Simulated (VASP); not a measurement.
# CsPbBr3: phonons from a supercell, part 3 of 6

Aim: the phonon dispersion and thermal properties of CsPbBr3. The start is a cell from a database of measured crystal structures.

VASP 6.6.1; LDA; plane waves and PAW (Pb, Cs_sv, Br).

So far. Step 3 (Relax the host again, on a new basis): The run ended after 3 ionic steps, 0.005 eV below its first step, once forces and stress met EDIFFG = -0.02. Step 4 (Tight relaxation): The run ended after 3 ionic steps, 0.001 eV below its first step, once forces and stress met EDIFFG = -0.002. The relaxed cell has a = 5.761 Å (conventional setting).

**5. Born charges and dielectric tensor**

In a polar insulator long-range dipole fields split longitudinal from transverse optical modes; these two tensors supply that term.

The input, INCAR:

```
SYSTEM = CsPbBr3
PREC = Accurate
ENCUT = 350
EDIFF = 1E-08
NELM = 120
ISMEAR = 0
SIGMA = 0.05
LREAL = .FALSE.
ALGO = Normal
GGA = CA
NBANDS = 23
LWAVE = .FALSE.
LCHARG = .FALSE.
KPAR = 4
LASPH = .TRUE.
LEPSILON = .TRUE.
```

The input, POSCAR:

```
CsPbBr3
1.0
    5.7606413540      0.0000000000      0.0000000000
    0.0000000000      5.7606413540      0.0000000000
    0.0000000000      0.0000000000      5.7606413540
Pb Cs Br
1 1 3
Direct
    0.5000000000      0.5000000000      0.5000000000
    0.0000000000      0.0000000000      0.0000000000
    0.5000000000      0.5000000000      0.0000000000
    0.5000000000      0.0000000000      0.5000000000
    0.0000000000      0.5000000000      0.5000000000
```

The input, KPOINTS:

```
Automatic mesh
0
Gamma
5 5 5
0 0 0
```

PAW data sets: Pb, Cs_sv and Br (LDA family, release 64).

The run is started by

```bash
$ mpirun -np 4 vasp_std
```

Log:

```text
[... set-up lines as in an earlier step ...]
 entering main loop
       N       E                     dE             d eps       ncg     rms          rms(c)
DAV:   1     0.190517272304E+03    0.19052E+03   -0.10744E+04   460   0.899E+02
DAV:   2    -0.170220983717E+00   -0.19069E+03   -0.18555E+03   663   0.178E+02
DAV:   3    -0.181771552774E+02   -0.18007E+02   -0.17962E+02   572   0.636E+01
DAV:   4    -0.184184968495E+02   -0.24134E+00   -0.24111E+00   565   0.891E+00
DAV:   5    -0.184218275173E+02   -0.33307E-02   -0.33302E-02   572   0.104E+00    0.124E+01
DAV:   6    -0.180002963631E+02    0.42153E+00   -0.71588E-01   537   0.325E+00    0.732E+00
DAV:   7    -0.179492465431E+02    0.51050E-01   -0.41458E-01   544   0.241E+00    0.242E+00
DAV:   8    -0.179432375696E+02    0.60090E-02   -0.34464E-02   572   0.800E-01    0.137E+00
DAV:   9    -0.179418527518E+02    0.13848E-02   -0.72485E-03   544   0.338E-01    0.408E-01
DAV:  10    -0.179418921074E+02   -0.39356E-04   -0.32654E-04   586   0.905E-02    0.795E-02
DAV:  11    -0.179418961328E+02   -0.40254E-05   -0.45155E-05   593   0.310E-02    0.338E-02
DAV:  12    -0.179418951699E+02    0.96284E-06   -0.17119E-05   581   0.174E-02    0.216E-02
DAV:  13    -0.179418950535E+02    0.11645E-06   -0.17676E-06   551   0.637E-03    0.146E-02
DAV:  14    -0.179418949817E+02    0.71838E-07   -0.14452E-07   593   0.179E-03    0.713E-03
DAV:  15    -0.179418949606E+02    0.21032E-07   -0.15454E-07   572   0.153E-03    0.117E-03
DAV:  16    -0.179418949598E+02    0.78012E-09   -0.90748E-09   363   0.453E-04
   1 F= -.17941895E+02 E0= -.17941895E+02  d E =-.113125E-13
 Linear response reoptimize wavefunctions to high precision
DAV:   1    -0.179418949599E+02   -0.40245E-10   -0.72443E-10   405   0.152E-04
 Linear response G [H, r] |phi>, progress :
  Direction:   1
       N       E                     dE             d eps       ncg     rms
RMM:   1    -0.173908502706E+03   -0.17391E+03    0.52964E+01   976   0.889E+01
RMM:   2    -0.159481770373E+03    0.14427E+02   -0.13176E+01   776   0.174E+01
RMM:   3    -0.159673739328E+03   -0.19197E+00   -0.32662E-01   809   0.226E+00
RMM:   4    -0.159680367295E+03   -0.66280E-02   -0.11793E-02   845   0.434E-01
RMM:   5    -0.159680683060E+03   -0.31576E-03   -0.79489E-04   842   0.805E-02
RMM:   6    -0.159680703619E+03   -0.20559E-04   -0.40949E-05   863   0.195E-02
RMM:   7    -0.159680705074E+03   -0.14555E-05   -0.10019E-05   866   0.757E-03
RMM:   8    -0.159680705123E+03   -0.48522E-07   -0.12084E-04   863   0.520E-03
RMM:   9    -0.159680705645E+03   -0.52199E-06    0.16524E-04   818   0.477E-03
RMM:  10    -0.159680705889E+03   -0.24442E-06    0.20372E-04   770   0.470E-03
RMM:  11    -0.159680705295E+03    0.59449E-06   -0.33766E-04   759   0.465E-03
RMM:  12    -0.159680706926E+03   -0.16318E-05   -0.21681E-04   771   0.464E-03
 Linear response G [H, r] |phi>, progress :
  Direction:   2
       N       E                     dE             d eps       ncg     rms
RMM:   1    -0.160665831431E+03   -0.16067E+03    0.16978E+02   961   0.895E+01
RMM:   2    -0.145863352584E+03    0.14802E+02   -0.13401E+01   769   0.178E+01
RMM:   3    -0.146087364692E+03   -0.22401E+00   -0.36209E-01   817   0.241E+00
RMM:   4    -0.146094727786E+03   -0.73631E-02   -0.13953E-02   855   0.476E-01
RMM:   5    -0.146095063976E+03   -0.33619E-03   -0.96121E-04   851   0.902E-02
RMM:   6    -0.146095079475E+03   -0.15499E-04   -0.15189E-04   861   0.221E-02
RMM:   7    -0.146095079790E+03   -0.31456E-06   -0.10793E-04   882   0.875E-03
RMM:   8    -0.146095081074E+03   -0.12840E-05    0.11806E-06   884   0.606E-03
RMM:   9    -0.146095081610E+03   -0.53643E-06   -0.31127E-04   859   0.555E-03
RMM:  10    -0.146095083843E+03   -0.22330E-05   -0.60146E-04   832   0.545E-03
RMM:  11    -0.146095082214E+03    0.16293E-05   -0.34615E-04   815   0.539E-03
RMM:  12    -0.146095083595E+03   -0.13811E-05   -0.55621E-04   823   0.538E-03
 Linear response G [H, r] |phi>, progress :
  Direction:   3
       N       E                     dE             d eps       ncg     rms
RMM:   1    -0.146644801278E+03   -0.14664E+03    0.31279E+02   932   0.882E+01
RMM:   2    -0.131287793133E+03    0.15357E+02   -0.13159E+01   774   0.172E+01
RMM:   3    -0.131493466209E+03   -0.20567E+00   -0.36236E-01   815   0.237E+00
RMM:   4    -0.131500235560E+03   -0.67694E-02   -0.14510E-02   847   0.475E-01
RMM:   5    -0.131500596079E+03   -0.36052E-03   -0.55696E-04   848   0.948E-02
RMM:   6    -0.131500618402E+03   -0.22324E-04    0.31936E-04   852   0.244E-02
RMM:   7    -0.131500620601E+03   -0.21981E-05    0.36639E-04   869   0.103E-02
RMM:   8    -0.131500621547E+03   -0.94629E-06    0.38326E-04   874   0.740E-03
RMM:   9    -0.131500624737E+03   -0.31905E-05    0.20102E-04   853   0.683E-03
RMM:  10    -0.131500622196E+03    0.25418E-05    0.38766E-04   828   0.667E-03
RMM:  11    -0.131500621492E+03    0.70381E-06    0.54205E-05   814   0.664E-03
RMM:  12    -0.131500621969E+03   -0.47775E-06    0.31650E-04   817   0.663E-03
 Linear response to external field (no local field effect), progress :
  Direction:   1
       N       E                     dE             d eps       ncg     rms          rms(c)
RMM:   1    -0.269545185235E+01   -0.26955E+01   -0.13536E+01   868   0.494E+00
RMM:   2    -0.282951593446E+01   -0.13406E+00   -0.96509E-02   801   0.949E-01
RMM:   3    -0.283190172172E+01   -0.23858E-02   -0.32235E-03   810   0.123E-01
RMM:   4    -0.283201863588E+01   -0.11691E-03   -0.18434E-04   832   0.238E-02
RMM:   5    -0.283202577987E+01   -0.71440E-05   -0.15321E-05   813   0.535E-03
RMM:   6    -0.283202634203E+01   -0.56217E-06   -0.13684E-06   711   0.152E-03
RMM:   7    -0.283202638662E+01   -0.44591E-07   -0.55699E-07   605   0.637E-04
RMM:   8    -0.283202639070E+01   -0.40801E-08   -0.16923E-06   533   0.427E-04
RMM:   9    -0.283202638725E+01    0.34566E-08   -0.10149E-05   498   0.379E-04
RMM:  10    -0.283202639822E+01   -0.10970E-07   -0.18285E-06   495   0.369E-04
RMM:  11    -0.283202637508E+01    0.23132E-07    0.63607E-07   475   0.366E-04
RMM:  12    -0.283202638675E+01   -0.11666E-07    0.64913E-08   472   0.368E-04
 change of polarisation eV/A/(eV/A) component  1 :     5.664    -0.672    -0.370
 dielectric tensor                  component  1 :     6.361    -0.636    -0.350
 Linear response to external field (no local field effect), progress :
  Direction:   2
       N       E                     dE             d eps       ncg     rms          rms(c)
RMM:   1    -0.195470516636E+01   -0.19547E+01   -0.86906E+00   876   0.454E+00
RMM:   2    -0.203544650885E+01   -0.80741E-01   -0.64609E-02   800   0.865E-01
RMM:   3    -0.203734136367E+01   -0.18949E-02   -0.23587E-03   826   0.107E-01
RMM:   4    -0.203743945794E+01   -0.98094E-04   -0.13874E-04   848   0.204E-02
RMM:   5    -0.203744567803E+01   -0.62201E-05   -0.13718E-05   822   0.455E-03
RMM:   6    -0.203744620440E+01   -0.52636E-06   -0.21232E-06   719   0.138E-03
RMM:   7    -0.203744623919E+01   -0.34794E-07   -0.13277E-06   613   0.649E-04
RMM:   8    -0.203744623429E+01    0.49026E-08   -0.16558E-06   534   0.485E-04
RMM:   9    -0.203744623473E+01   -0.43774E-09   -0.24932E-06   498   0.447E-04
RMM:  10    -0.203744623720E+01   -0.24723E-08   -0.21350E-06   489   0.441E-04
RMM:  11    -0.203744622884E+01    0.83539E-08   -0.17910E-06   482   0.438E-04
RMM:  12    -0.203744623068E+01   -0.18380E-08   -0.14045E-06   479   0.439E-04
 change of polarisation eV/A/(eV/A) component  2 :    -0.672     4.075    -0.345
 dielectric tensor                  component  2 :    -0.636     4.857    -0.326
 Linear response to external field (no local field effect), progress :
  Direction:   3
       N       E                     dE             d eps       ncg     rms          rms(c)
RMM:   1    -0.120202217054E+01   -0.12020E+01   -0.39189E+00   864   0.389E+00
RMM:   2    -0.122992680961E+01   -0.27905E-01   -0.28405E-02   806   0.677E-01
RMM:   3    -0.123039450995E+01   -0.46770E-03   -0.86960E-04   825   0.789E-02
RMM:   4    -0.123042520089E+01   -0.30691E-04   -0.35350E-05   843   0.138E-02
RMM:   5    -0.123042665515E+01   -0.14543E-05   -0.65500E-06   828   0.307E-03
RMM:   6    -0.123042684174E+01   -0.18659E-06   -0.24401E-06   721   0.107E-03
RMM:   7    -0.123042684949E+01   -0.77434E-08   -0.24500E-06   595   0.675E-04
RMM:   8    -0.123042684958E+01   -0.92888E-10   -0.57380E-06   522   0.596E-04
RMM:   9    -0.123042684872E+01    0.85474E-09    0.56386E-07   499   0.583E-04
RMM:  10    -0.123042685304E+01   -0.43152E-08   -0.23283E-06   484   0.582E-04
RMM:  11    -0.123042684535E+01    0.76929E-08   -0.28485E-06   484   0.582E-04
 change of polarisation eV/A/(eV/A) component  3 :    -0.370    -0.345     2.461
 dielectric tensor                  component  3 :    -0.350    -0.326     3.329
 Linear response to external field, progress :
  Direction:   1
       N       E                     dE             d eps       ncg     rms          rms(c)
RMM:   1    -0.194998312430E+01   -0.19500E+01   -0.87077E+00  1562   0.446E+00
RMM:   2    -0.203164326780E+01   -0.81660E-01   -0.63176E-02  1441   0.826E-01    0.346E+00
RMM:   3    -0.188116211199E+01    0.15048E+00   -0.22312E-01  1408   0.176E+00    0.165E+00
RMM:   4    -0.189803922336E+01   -0.16877E-01   -0.17994E-01  1438   0.154E+00    0.368E-01
RMM:   5    -0.192404562099E+01   -0.26006E-01   -0.45165E-03  1494   0.335E-01    0.936E-02
RMM:   6    -0.192653401684E+01   -0.24884E-02   -0.31894E-04  1496   0.669E-02    0.303E-02
RMM:   7    -0.192746992470E+01   -0.93591E-03   -0.14970E-05  1493   0.160E-02    0.788E-03
RMM:   8    -0.192770678588E+01   -0.23686E-03   -0.35605E-06  1518   0.490E-03    0.259E-03
RMM:   9    -0.192772986068E+01   -0.23075E-04   -0.67800E-06  1529   0.158E-03    0.432E-04
RMM:  10    -0.192773499425E+01   -0.51336E-05   -0.22923E-05  1492   0.681E-04    0.238E-04
RMM:  11    -0.192773723329E+01   -0.22390E-05    0.44384E-07  1243   0.421E-04    0.813E-05
RMM:  12    -0.192773758383E+01   -0.35053E-06    0.22504E-07  1083   0.387E-04    0.114E-05
RMM:  13    -0.192773721383E+01    0.37000E-06   -0.94154E-07   902   0.374E-04    0.431E-06
 change of polarisation eV/A/(eV/A) component  1 :     3.640    -0.528    -0.374
 dielectric tensor                  component  1 :     4.445    -0.500    -0.354
 Linear response to external field, progress :
  Direction:   2
       N       E                     dE             d eps       ncg     rms          rms(c)
RMM:   1    -0.195015359639E+01   -0.19502E+01   -0.87094E+00  1562   0.446E+00
RMM:   2    -0.203160392309E+01   -0.81450E-01   -0.63448E-02  1438   0.825E-01    0.346E+00
RMM:   3    -0.188114591793E+01    0.15046E+00   -0.22268E-01  1409   0.176E+00    0.165E+00
RMM:   4    -0.189800260833E+01   -0.16857E-01   -0.17943E-01  1436   0.154E+00    0.367E-01
RMM:   5    -0.192420299309E+01   -0.26200E-01   -0.45089E-03  1494   0.336E-01    0.930E-02
RMM:   6    -0.192649501016E+01   -0.22920E-02   -0.31954E-04  1494   0.668E-02    0.298E-02
RMM:   7    -0.192744946215E+01   -0.95445E-03   -0.15035E-05  1494   0.159E-02    0.809E-03
RMM:   8    -0.192769512020E+01   -0.24566E-03   -0.27397E-06  1517   0.503E-03    0.272E-03
RMM:   9    -0.192771926935E+01   -0.24149E-04    0.58462E-07  1524   0.160E-03    0.450E-04
RMM:  10    -0.192772398331E+01   -0.47140E-05    0.19788E-06  1483   0.698E-04    0.251E-04
RMM:  11    -0.192772634824E+01   -0.23649E-05   -0.71821E-07  1267   0.447E-04    0.791E-05
RMM:  12    -0.192772695913E+01   -0.61090E-06   -0.93391E-07  1086   0.409E-04    0.106E-05
RMM:  13    -0.192772654193E+01    0.41720E-06   -0.18890E-07   909   0.395E-04    0.596E-06
 change of polarisation eV/A/(eV/A) component  2 :    -0.529     3.640    -0.374
 dielectric tensor                  component  2 :    -0.500     4.445    -0.354
 Linear response to external field, progress :
  Direction:   3
       N       E                     dE             d eps       ncg     rms          rms(c)
RMM:   1    -0.195204284820E+01   -0.19520E+01   -0.87282E+00  1559   0.445E+00
RMM:   2    -0.203163442078E+01   -0.79592E-01   -0.62888E-02  1439   0.818E-01    0.346E+00
RMM:   3    -0.188114082840E+01    0.15049E+00   -0.22257E-01  1396   0.176E+00    0.165E+00
RMM:   4    -0.189807325142E+01   -0.16932E-01   -0.18033E-01  1433   0.154E+00    0.368E-01
RMM:   5    -0.192413336535E+01   -0.26060E-01   -0.45402E-03  1487   0.336E-01    0.930E-02
RMM:   6    -0.192644125000E+01   -0.23079E-02   -0.33426E-04  1486   0.682E-02    0.318E-02
RMM:   7    -0.192746346429E+01   -0.10222E-02   -0.16017E-05  1494   0.167E-02    0.781E-03
RMM:   8    -0.192771069601E+01   -0.24723E-03   -0.34111E-06  1518   0.499E-03    0.267E-03
RMM:   9    -0.192773376898E+01   -0.23073E-04    0.81092E-06  1515   0.157E-03    0.472E-04
RMM:  10    -0.192773919088E+01   -0.54219E-05    0.60664E-06  1477   0.692E-04    0.256E-04
RMM:  11    -0.192774141457E+01   -0.22237E-05    0.68468E-07  1266   0.448E-04    0.723E-05
RMM:  12    -0.192774189585E+01   -0.48128E-06   -0.53592E-07  1091   0.409E-04    0.113E-05
RMM:  13    -0.192774145722E+01    0.43863E-06   -0.10794E-06   898   0.394E-04    0.611E-06
 change of polarisation eV/A/(eV/A) component  3 :    -0.390    -0.512     3.640
 dielectric tensor                  component  3 :    -0.370    -0.484     4.445
 Born effective charges drift removed
```

It took 2 min on 4 MPI ranks of AMD EPYC 7R43, shared host; peak memory 1 GiB; 7.9 min of CPU time.

From OUTCAR (step 5):

```text
   ENCUT  =  350.0 eV  25.72 Ry    5.07 a.u.   8.79  8.79  8.79*2*pi/ulx,y,z

   NELECT =      34.0000    total number of electrons

  Total       -0.0013650     -0.0013650     -0.0013650     -0.0000000      0.0000000      0.0000000
  in kB       -0.0114400     -0.0114400     -0.0114400     -0.0000000      0.0000000      0.0000000
  external PRESSURE =      -0.0114400 kB  Pullay stress =       0.0000000 kB

 POSITION                                       TOTAL-FORCE (eV/Angst)
 -----------------------------------------------------------------------------------
      2.88032      2.88032      2.88032         0.000000      0.000000      0.000000
      0.00000      0.00000      0.00000         0.000000      0.000000      0.000000
      2.88032      2.88032      0.00000         0.000000      0.000000      0.000000
      2.88032      0.00000      2.88032         0.000000      0.000000      0.000000
      0.00000      2.88032      2.88032         0.000000      0.000000      0.000000
 -----------------------------------------------------------------------------------
    total drift:                                0.000000      0.000000      0.000000

 MACROSCOPIC STATIC DIELECTRIC TENSOR (including local field effects in DFT)
 ------------------------------------------------------
           4.445362     0.000000     0.000000
          -0.000000     4.445362    -0.000000
           0.000000     0.000000     4.445362
 ------------------------------------------------------

 PIEZOELECTRIC TENSOR (including local field effects)  for field in x, y, z        (C/m^2)
          XX          YY          ZZ          XY          YZ          ZX
  --------------------------------------------------------------------------------
  x     0.00000     0.00000     0.00000     0.00000     0.00000     0.00000
  y     0.00000     0.00000     0.00000     0.00000     0.00000     0.00000
  z     0.00000     0.00000     0.00000     0.00000     0.00000     0.00000

 BORN EFFECTIVE CHARGES (including local field effects) (in |e|, cummulative output)
 ---------------------------------------------------------------------------------
 ion    1
    1     4.37106     0.00000    -0.00000
    2    -0.00000     4.37106     0.00000
    3    -0.00000    -0.00000     4.37106
 ion    2
    1     1.22895    -0.00000    -0.00000
    2    -0.00000     1.22895     0.00000
    3     0.00000     0.00000     1.22895
 ion    3
    1    -0.92895    -0.00000    -0.00000
    2    -0.00000    -0.92895    -0.00000
    3    -0.00000    -0.00000    -3.74211
 ion    4
    1    -0.92895     0.00000     0.00000
    2    -0.00000    -3.74211    -0.00000
    3    -0.00000     0.00000    -0.92895
 ion    5
    1    -3.74211     0.00000    -0.00000
    2     0.00000    -0.92895     0.00000
    3    -0.00000    -0.00000    -0.92895

[... 4 parts as in an earlier step ...]

[... 6 further parts left out ...]
```

Energies printed during the response cycles are not total energies of the cell. The dielectric response converges more slowly with the mesh than energies do, so tensor and charges may still move on a finer one.

This step gave:

```yaml
fermi_energy: 0.9602 eV
pressure: -0.001144 GPa
```

Electronic dielectric tensor with local fields:

```
4.45 0.00 0.00
0.00 4.45 0.00
0.00 0.00 4.45
```

Born effective charge (e), principal values of the symmetric part by kind of site:

```
atom  atoms with these values    low  middle   high   mean
 Pb1                        1   4.37    4.37   4.37   4.37
 Cs2                        1   1.23    1.23   1.23   1.23
 Br3                        3  -3.74   -0.93  -0.93  -1.87
```

In full for Cs2:

```
1.23 0.00 0.00
0.00 1.23 0.00
0.00 0.00 1.23
```

**Rerun: too coarse a k mesh for the dielectric tensor**

The dielectric tensor of the dielectric run in step 5 comes from a 5×5×5 mesh. It converges far more slowly with the k mesh than the energy does, because the transitions with the least energy weigh most and often lie in a small part of the zone. VASP doesn't warn of that, so only denser meshes can show it.

The rerun has a denser mesh.

KPOINTS:

```
Automatic mesh
0
Gamma
20 20 20
0 0 0
```

VASP rounds the bands to 24 for these ranks. Before and after:

| run | k mesh | ε∞ xx | Born charge xx of the first Cs (e) | Born charge xx of the first Br (e) | Born charge zz of the first Br (e) | wall time |
| --- | --- | --- | --- | --- | --- | --- |
| first run | 5×5×5 | 4.445 | 1.229 | -0.929 | -3.742 | 2 min |
| the same again | 5×5×5 | 4.445 | 1.229 | -0.929 | -3.742 | 57 s |
| test | 8×8×8 | 5.717 | 1.354 | -0.661 | -4.467 | 2.7 min |
| test | 10×10×10 | 5.525 | 1.342 | -0.695 | -4.390 | 4.3 min |
| test | 15×15×15 | 5.400 | 1.337 | -0.711 | -4.355 | 8.6 min |
| rerun | 20×20×20 | 5.412 | 1.338 | -0.710 | -4.357 | 20 min |

The last step of the series changes these results by at most 0.013 in ε∞ and 0.003 e, which is about how well the rerun is converged in this setting. The first run was on 4 MPI ranks of AMD EPYC 7R43 (Zen 3), shared host. The new runs used another build of VASP 6.6.1, on 8 MPI ranks of AMD EPYC (Zen 4) in a virtual machine, shared host.

ε∞ xx goes from 4.445 to 5.412 (+21.7 %), the Born charge xx of the first Cs goes from 1.229 to 1.338 e (+8.8 %) and the Born charge xx of the first Br goes from -0.929 to -0.710 e (-23.5 %). These values supersede the first ones. Other numbers and conclusions above still rest on the first settings, and may be off too.

(Continued in part 4 of 6.)

[Lines on the potential files, build, host, timing and source positions are cut from VASP's logs without a mark.]

[Logs are printed without paths, hosts, clocks, repeated set-up lines and the standing remarks that a program may print on its own settings, such as how far it seeks lower states.]

[Hosts, paths, dates, database ids (printed as entryN), source tags and the programs' standing remarks are cut or masked in the printed files.]

[Runs that stopped without an error message from VASP are left out.]
